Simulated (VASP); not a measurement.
The system is TaBr5.

```
Ta Br
1.0
     0.00000    4.64079    4.64079
     4.64079    0.00000    4.64079
     4.64079    4.64079    0.00000
Ta Br
1 5
Direct
  0.25000 0.25000 0.25000
  0.91024 0.26928 0.91024
  0.91024 0.91024 0.91024
  0.26928 0.91024 0.91024
  0.91024 0.91024 0.26928
  0.75000 0.75000 0.75000
```

The cell was built by a generator and needn't be a form met in nature.

- Program: VASP 6.6.1
- Task: relaxation of cell and atoms
- Functional: PBE
- Potentials or basis: VASP PAW PBE potentials, release 64 (Ta_pv, Br)
- Cutoff: 520 eV
- k mesh: 3 × 3 × 3
- Occupations: gaussian, width 0.15 eV
- Spin: no spin polarisation

At the start: pressure 20.3 GPa; volume 33.32 Å³/atom.

Question: Where does the relaxation end?

Answer: Over 13 steps the energy falls by 1205.9 meV/atom and the volume is 51.60 Å³/atom (+54.9 %); space group F-43m (No. 216, to 0.05 Å).

Step by step:
| step | energy change (eV) | largest force (eV/Å) | pressure (GPa) | volume (Å³) |
| --- | --- | --- | --- | --- |
| 1 | 0.0000 | 9.9185 | 20.27 | 199.90 |
| 2 | -6.4874 | 1.2998 | 0.80 | 348.28 |
| 3 | -6.8701 | 0.8451 | 2.49 | 273.95 |
| 4 | -6.8163 | 1.2531 | 1.41 | 302.76 |
| 5 | -6.8743 | 1.1273 | 1.79 | 289.78 |
| 6 | -6.8938 | 1.0792 | 1.92 | 286.44 |
| 7 | -7.1739 | 0.4187 | 0.25 | 311.29 |
| 8 | -7.1964 | 0.2277 | -0.10 | 321.75 |
| 9 | -7.1983 | 0.1953 | -0.25 | 324.36 |
| 10 | -7.2053 | 0.2028 | -0.34 | 323.49 |
| 11 | -7.2064 | 0.2192 | -0.25 | 322.57 |
| 12 | -7.2202 | 0.1652 | -0.21 | 319.30 |
| 13 | -7.2353 | 0.0263 | 0.09 | 309.62 |

Final structure:
```
Ta Br
1.0
     0.00000    5.36949    5.36949
     5.36949    0.00000    5.36949
     5.36949    5.36949    0.00000
Ta Br
1 5
Direct
  0.25000 0.25000 0.25000
  0.89524 0.31429 0.89524
  0.89524 0.89524 0.89524
  0.31429 0.89524 0.89524
  0.89524 0.89524 0.31429
  0.75000 0.75000 0.75000
```

Caveat: the k mesh is coarse (spacing up to 0.39 Å⁻¹), so the values aren't converged; the volume moved by over 15 % at a fixed basis, so the end points are rough.

Run time: the PBE cell relaxation behind this (6 atoms in its input) took 4 min on one MPI rank of Intel Xeon 6975P-C (Granite Rapids). Launch command: `mpirun -np 1 vasp_std > vasp.out`. The host was shared, so the time is rough.

A closer look at the VASP input:

There is a warning in the output of the VASP run above:

```
Your highest band is occupied at some k-points! Unless you are
performing a calculation for an insulator or semiconductor, without
unoccupied bands, you have included TOO FEW BANDS!! Please increase
the parameter NBANDS in file INCAR to ensure that the highest band
is unoccupied at all k-points. It is always recommended to include
a few unoccupied bands to accelerate the convergence of
molecular-dynamics runs (even for insulators or semiconductors),
since the presence of unoccupied bands improves wavefunction
prediction and helps to suppress 'band-crossings'.
```

With 27 bands the highest one wasn't always empty. A run without an empty band can't tell whether further states should be occupied, and if they should, its results are off.

So the calculation was run again with this line in the INCAR, and nothing else changed:

```
NBANDS = 38
```

The warning no longer appears.

|  | first run | second run |
| --- | --- | --- |
| relaxed volume per atom (Å³) | 51.60 | 51.67 |

Here the values hardly move, which could only be known by checking.

Both runs used VASP 6.6.1, the later one in a build with local bug fixes. The second took 187 s on one core of an Intel Xeon 6975P-C, on a shared host.
